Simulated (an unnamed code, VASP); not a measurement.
# TiSeS in two plane-wave programs, part 2 of 2

Wanted: the spread between two codes on one cell, functional and k mesh. The cell is taken from a series of runs on this material, whose earlier steps may have relaxed, scaled, displaced or heated it; both programs get it as it stands.

VASP 6.6.1 and the unnamed code.

So far: Set-up; VASP: zone-centre phonons, PBEsol.

### Step 3. The unnamed code: zone-centre phonons, PBEsol

Level of this step: the unnamed code beside VASP: Kohn-Sham DFT, plane waves, PBEsol (unnamed code).

The unnamed code runs on its PAW soft_1 files.

The same cell, functional, mesh and smearing now go to the unnamed code, which takes its cutoff from its data sets.

input.yaml

```yaml
crystal:
  lattice:
    - [3.5463431965, 0.0, 0.0]
    - [-1.7731715983, 3.0712232987, 0.0]
    - [0.0, 0.0, 30.0]
  atoms:
    - { symbol: Ti, position: [0.0, 0.0, 0.3355106174] }
    - { symbol: S, position: [0.3333333333, 0.6666666667, 0.3780045322] }
    - { symbol: Se, position: [0.6666666667, 0.3333333333, 0.283151517] }
  periodic: [true, true, false]
kpoints:
  mp_grid: { grid: [15, 15, 1] }
hamiltonian:
  xc: pbesol
  pseudopotentials: { kind: paw, paw: { folder: soft_1 }, xc_functional: pbe }
scf:
  occupations: { method: methfessel_paxton, width: 0.2 }
output:
  eigenvalues: true
phonons:
  method: dfpt
```

Started as:

```
dft run input.yaml --threads 8 --pin off --max-ram 16384MiB --backend cpu --events-out ev --progress --plain --runs-dir out
```

Numbers of over 12 decimals in the logs are rounded to 6 here.

Output:

```text
Engine: dft, x86_64-unknown-linux-gnu
Pseudopotentials: kind: paw
Pseudopotential: Ti, paw, valence charge 12, recommended cutoff 420 eV (normal), soft_1/Ti.paw
Pseudopotential: S, paw, valence charge 6, recommended cutoff 420 eV (normal), soft_1/S.paw
Pseudopotential: Se, paw, valence charge 16, recommended cutoff 420 eV (normal), soft_1/Se.paw
Functional definition: PBEsol
  exchange = pbesol_x
  correlation = pbesol_c
Crystal: 3 atoms, lattice volume = 326.748 Å³
Basis set: ecut = 420 eV, 6311 PW (Γ), exchange–correlation on 48×48×432 points (8 copies of the dense FFT grid, shifted against one another)
Bands: 21, of which v1, the nominal top of the filled ones, is band 17 counted from 1 (16 counted from 0)
Symmetry: 6 space group operations
k-points: 64 of 225 (irreducible under 2 space group operations, time reversal used)
Non-local potential: Ti, projectors of the file, l = 0: 3, l = 1: 2, l = 2: 3, l = 3: 1
Non-local potential: S, projectors of the file, l = 0: 2, l = 1: 2, l = 2: 1
Non-local potential: Se, projectors of the file, l = 0: 2, l = 1: 2, l = 2: 3, l = 3: 1
PAW form: soft (Blöchl's): semilocal exchange-correlation on the pseudo side does not see the compensation charge
PAW frozen core: Ti, regenerated for the run's functional, and the local potential with it (the file was generated under x = pbe(κ = 0.804, μ = 0.219515), c = pbe(β = 0.066725))
PAW frozen core: S, regenerated for the run's functional, and the local potential with it (the file was generated under x = pbe(κ = 0.804, μ = 0.219515), c = pbe(β = 0.066725))
PAW frozen core: Se, regenerated for the run's functional, and the local potential with it (the file was generated under x = pbe(κ = 0.804, μ = 0.219515), c = pbe(β = 0.066725))
PAW one-centre angular grid: Ti, 590 points (default); XC on 64 Gauss nodes
PAW one-centre angular grid: S, 110 points (default); XC on 64 Gauss nodes
PAW one-centre angular grid: Se, 590 points (default); XC on 64 Gauss nodes
Initial density: superposition of atomic densities (neutral atoms: chi_scale 0, normalization atom)
Initial wavefunctions: pseudopotential atomic-orbital guess
Functional: x = pbesol(κ = 0.804, μ = 0.123457), c = pbesol(β = 0.046)
SCF iter   1: F=—  HF=-8787.408830 eV  |F-HF|=—  |Δ(HF+E_count)|=         —  Δρ=2.80e-2  dr2=3.25e0  ethr=3.10e-3  ⟨swp⟩=13.8  Hψ=10449  notcnv=0
preconditioner: auto → none  [insulator: Δε(μ)=0.679 eV  Ē_g=7.515 eV  σ=0.200 eV  W_gap=1.04  n_scr=16 (ndim 8)  ℏωp=8.2 eV  f_vac=0.771  D(μ)=-0.02/eV (n_scr^D=0)  ε∞_Penn≈2.2]
SCF iter   2: F=—  HF=-8788.240191 eV  |F-HF|=—  |Δ(HF+E_count)|=   8.31e-1  S|Δr|=    0.00e0  Δρ=6.02e-2  dr2=2.24e1  ethr=3.10e-3  ⟨swp⟩=4.8  Hψ=4111  notcnv=0  recentre
preconditioner: auto → LDOS  [metal: Δε(μ)=0.010 eV  Ē_g=5.752 eV  σ=0.200 eV  W_gap=0.04  n_scr=16 (ndim 8)  ℏωp=8.2 eV  f_vac=0.777  D(μ)=3.59/eV (n_scr^D=12)  β→1.0]
SCF iter   3: F=—  HF=-8786.884898 eV  |F-HF|=—  |Δ(HF+E_count)|=    1.36e0  S|Δr|=    0.00e0  Δρ=1.76e-2  dr2=1.28e0  ethr=3.10e-3  ⟨swp⟩=4.5  Hψ=3946  notcnv=0
SCF iter   4: F=—  HF=-8786.640891 eV  |F-HF|=—  |Δ(HF+E_count)|=   2.44e-1  S|Δr|=    0.00e0  Δρ=3.31e-3  dr2=1.46e-1  ethr=3.10e-3  ⟨swp⟩=3.0  Hψ=2532  notcnv=0
SCF iter   5: F=—  HF=-8786.630593 eV  |F-HF|=—  |Δ(HF+E_count)|=   1.03e-2  S|Δr|=    0.00e0  Δρ=1.55e-3  dr2=6.33e-2  ethr=4.29e-4  ⟨swp⟩=3.0  Hψ=2239  notcnv=0
SCF iter   6: F=—  HF=-8786.625209 eV  |F-HF|=—  |Δ(HF+E_count)|=   5.38e-3  S|Δr|=    0.00e0  Δρ=3.78e-4  dr2=1.59e-3  ethr=1.86e-4  ⟨swp⟩=2.2  Hψ=1820  notcnv=0
SCF iter   7: F=—  HF=-8786.624836 eV  |F-HF|=—  |Δ(HF+E_count)|=   3.73e-4  S|Δr|=    0.00e0  Δρ=1.48e-4  dr2=4.28e-4  ethr=4.69e-6  ⟨swp⟩=3.0  Hψ=2415  notcnv=0
SCF iter   8: F=—  HF=-8786.624827 eV  |F-HF|=—  |Δ(HF+E_count)|=   9.39e-6  S|Δr|=    0.00e0  Δρ=2.31e-5  dr2=4.27e-6  ethr=1.26e-6  ⟨swp⟩=2.5  Hψ=1978  notcnv=0
SCF iter   9: F=—  HF=-8786.624828 eV  |F-HF|=—  |Δ(HF+E_count)|=   1.19e-6  S|Δr|=    0.00e0  Δρ=6.85e-6  dr2=2.71e-7  ethr=1.26e-8  ⟨swp⟩=3.6  Hψ=2876  notcnv=0
SCF iter  10: F=—  HF=-8786.624886 eV  |F-HF|=—  |Δ(HF+E_count)|=   5.80e-5  S|Δr|=    0.00e0  Δρ=1.78e-6  dr2=2.11e-8  ethr=7.98e-10  ⟨swp⟩=3.3  Hψ=2681  notcnv=0
SCF iter  11: F=—  HF=-8786.624886 eV  |F-HF|=—  |Δ(HF+E_count)|=   3.30e-8  S|Δr|=    0.00e0  Δρ=5.54e-7  dr2=2.53e-9  ethr=6.20e-11  ⟨swp⟩=3.7  Hψ=3016  notcnv=0
SCF iter  12: F=—  HF=-8786.624886 eV  |F-HF|=—  |Δ(HF+E_count)|=   3.06e-9  S|Δr|=    0.00e0  Δρ=1.62e-7  dr2=4.22e-10  ethr=7.44e-12  ⟨swp⟩=2.5  Hψ=1991  notcnv=0
SCF iter  13: F=—  HF=-8786.624886 eV  |F-HF|=—  |Δ(HF+E_count)|=  7.13e-10  S|Δr|=    0.00e0  Δρ=4.12e-8  dr2=1.10e-11  ethr=1.24e-12  ⟨swp⟩=2.7  Hψ=2121  notcnv=0
SCF iter  14: F=-8786.624886 eV  HF=-8786.624886 eV  |F-HF|=3.64e-11  |Δ(HF+E_count)|=  7.53e-10  S|Δr|=    0.00e0  Δρ=1.01e-8  dr2=4.16e-13  ethr=1.00e-12  ⟨swp⟩=13.4  Hψ=9571  notcnv=0
SCF 1 converged in 14 iterations: F = -8786.624886 eV  dr2 = 4.16e-13
  greatest PAW one-centre occupation: 1.000 electrons in one spin orbital (limit 2), on the Se atom at site 2 (counted from 0), in its partial waves of l = 2
DFPT response loops at Γ: preconditioner auto → none (partly filled bands, converged f_vac=0.779); β = 0.50; Broyden in place of MSR1
SCF converged after 14 iterations
Stability not checked: this state was not tested for a lower state beside it, because cold or Methfessel-Paxton smearing, or corrected tetrahedra, fill the levels in a way that the test cannot read (fill_not_monotonic; see scf.lower_state_search)
Free energy (F): -8786.624886 eV
Harris-Foulkes:  -8786.624886 eV  (|F-HF|=3.64e-11)
Internal energy: -8786.629856 eV  (E = F + TS)
E sigma→0 (E₀):  -8786.626128 eV
Entropy (-TS):   0.004970 eV (1.657 meV/atom)
Fermi energy:    -5.473959 eV
Step filling:    the computed levels leave a gap of 0.0000 eV = 0.0 smearing widths at the electron count; against every level under it full and every level over it empty, smearing changes F+E_penalty+E_count by +1.084 meV and its σ→0 estimate by -0.158 meV
--- Per-component energies (eV) ---
  E_band       = -1061.754651
  E_kinetic    = 493.857021
  E_local      = -62670.320297  (includes V_loc(G=0)·N_el)
  E_nonlocal   = -257.670561
  E_hartree    = 31029.880101
  E_xc         = -287.307365
  E_vxc        = -317.129188  (∫ρ·V_xc dr)
  E_paw        = -3694.503052  (= ΣΔE_a)
  E_vpaw       = -370.251320  (= ΣTr[D̂ρ^β])
  E_aug_tail   = -0.000456  (compensation charges beyond the density's cutoff)
  E_ewald      = 26598.224969
  E_core_change = 1.209786  (= ΣΔE_core)
  E_smearing   = 0.004970  (= −TS)
  E_closure    = 0.000000  (closes the sum)
  Σ components = -8786.624886   (vs F -8786.624886, Δ=0.00e0)
--- Band table (eV; the first three rows and the last of 64) ---
  k-point 0: bands = [... 13 lower, -8.5049, -6.8603, -5.3853, -5.3853, -5.2479, -5.2479, -4.4703, -2.0057]
  k-point 1: bands = [... 13 lower, -8.4889, -6.7469, -5.9392, -5.7443, -5.0664, -4.9026, -4.3450, -2.2546]
  k-point 2: bands = [... 13 lower, -8.4467, -6.8316, -6.4818, -6.1333, -5.0650, -4.5633, -4.1603, -2.6852]
  k-point 63: bands = [... 13 lower, -8.6801, -8.3914, -7.8297, -7.1374, -4.8311, -4.2610, -4.1770, -2.9220]
--- Phonons (Γ-DFPT): 6 representative perturbations + reference, on 64 of 225 k-points (Σ response iterations 29) ---
  k mesh reduced under 2 symmetry operations, with k and −k counted as one. Each operation leaves every solved perturbation unchanged. A smaller set is not used because it would not reduce the number of displacements times k-points to solve
  ASR residual: 5.480e-5 → 0.000e0 eV/Å²; symmetrization residual: 3.167e-5 eV/Å²
  ASR residual per site (eV/Å²): 5.48e-5 4.28e-5 4.42e-6
  Γ frequencies (cm⁻¹): 0.00 0.00 0.00 118.17 118.17 221.29 221.29 237.16 335.89
  non-analytic LO–TO correction: not included (Born effective charges unavailable; polar crystals: no LO–TO splitting at Γ)
```

Elapsed: 42 s, on 8 threads of Intel Xeon Platinum 8581C at 2.10GHz (Emerald Rapids), shared host; peak memory 2 GiB.

The column dr2 measures how far the density is from self-consistency, as an energy; F and HF (Harris–Foulkes) agree once it is small.

### Step 4. Differences

Known differences besides the potentials themselves: the unnamed code cuts the interaction across the vacuum, VASP repeats the sheet with a dipole correction (LDIPOL); the data sets hold 34 valence electrons in the unnamed code (on its PAW soft_1 files) and 24 in VASP; the cutoff is 420 eV in the unnamed code and 500 eV in VASP; the unnamed code makes its cores anew for this functional, VASP keeps those of its PBE data sets. Total energies have different zeros and are not compared.

The two programs side by side:

```tsv
quantity	unnamed code	VASP	difference
frequency 1 of the sorted lists (cm⁻¹)	0.0	-170.1	+170.1
```

That frequency is where the two lists differ most. Here are all the zone-centre modes by rising frequency (cm⁻¹; imaginary ones negative). Three are rigid translations and should lie at zero:

```tsv
program	modes
unnamed code	0.0, 0.0, 0.0, 118.2, 118.2, 221.3, 221.3, 237.2, 335.9
VASP	-170.1, 0.0, 0.0, 119.6, 119.6, 221.9, 221.9, 242.0, 438.1
```

Not compared: the zone-centre modes one by one (VASP has an acoustic mode far from zero). Where the cell holds vacuum, a pressure given here is an average over it and none of the material.

### Step 5. What came out

```
difference in frequency 1 of the sorted lists (zone-centre phonons, PBEsol) : 170 cm⁻¹
```

The difference in frequency 1 of the sorted lists is 170 cm⁻¹ (zone-centre phonons, PBEsol). The data sets hold unlike numbers of valence electrons (34 in the unnamed code and 24 in VASP), so part of the differences may come from the potentials. What causes the difference of the zone-centre phonons, PBEsol pair stays open here. How closely two codes agree says nothing of how well the functional describes the real material.

### A fault in the set-up: the dipole correction in a response run

The run discussed here is shown in an earlier part, not in this one.

The input of VASP's phonon run of TiSeS at PBEsol combines linear response (IBRION = 8) with the dipole correction (LDIPOL). VASP doesn't warn of that, but in this version the combination can spoil the modes that move atoms along the normal. The modes show it: a free slab can be moved in any direction at no cost, so three of them must be zero, yet only two lie within 10 cm⁻¹ of zero.

The rerun leaves the dipole correction out. Changes to INCAR:

```diff
-LDIPOL = .TRUE.
-IDIPOL = 3
-DIPOL = 0.5 0.5 0.332
-LVHAR = .TRUE.
-KPAR = 2
+KPAR = 8
```

KPAR shares the k points among the ranks. Before and after:

| run | LDIPOL |
| --- | --- |
| first run | on |
| rerun | off |
| finite displacements | on |

The modes in cm⁻¹, with imaginary ones negative and each column sorted, so that a row need not be the same vibration throughout:

| no. | first run | rerun | finite displacements | unnamed code, unchanged |
| --- | --- | --- | --- | --- |
| 1 | -170.1 | -0.1 | -0.2 | 0.0 |
| 2 | 0.0 | -0.1 | -0.2 | 0.0 |
| 3 | 0.0 | -0.1 | 0.0 | 0.0 |
| 4 | 119.6 | 119.4 | 119.2 | 118.2 |
| 5 | 119.6 | 119.4 | 119.2 | 118.2 |
| 6 | 221.9 | 221.9 | 221.9 | 221.3 |
| 7 | 221.9 | 221.9 | 221.9 | 221.3 |
| 8 | 242.0 | 237.5 | 237.4 | 237.2 |
| 9 | 438.1 | 335.9 | 336.3 | 335.9 |

Finite displacements (IBRION = 6) are an independent check, and do work with the dipole correction. Row by row, the rerun and that check differ by at most 0.4 cm⁻¹. The first run was on 2 MPI ranks of Intel Xeon 6975P-C (Granite Rapids), shared host. The new runs used another build of VASP 6.6.1, on 8 MPI ranks of AMD EPYC (Zen 5) in a virtual machine, shared host.

Row by row, the first run and the rerun differ most at no. 1 (-170.1 against -0.1 cm⁻¹) and no. 9 (438.1 against 335.9 cm⁻¹). Row by row, the rerun and the unnamed code differ by at most 1.3 cm⁻¹. These values supersede the first ones. Other numbers and conclusions above still rest on the first settings, and may be off too.

[Lines on the potential files, build, host, timing and source positions are cut from VASP's logs without a mark.]

[Logs are printed without paths, hosts, clocks, repeated set-up lines and the standing remarks that a program may print on its own settings, such as how far it seeks lower states.]

[Hosts, paths, dates, database ids (printed as entryN), source tags and the programs' standing remarks are cut or masked in the printed files.]

[VASP runs that did not converge can be left out without a line of their own.]
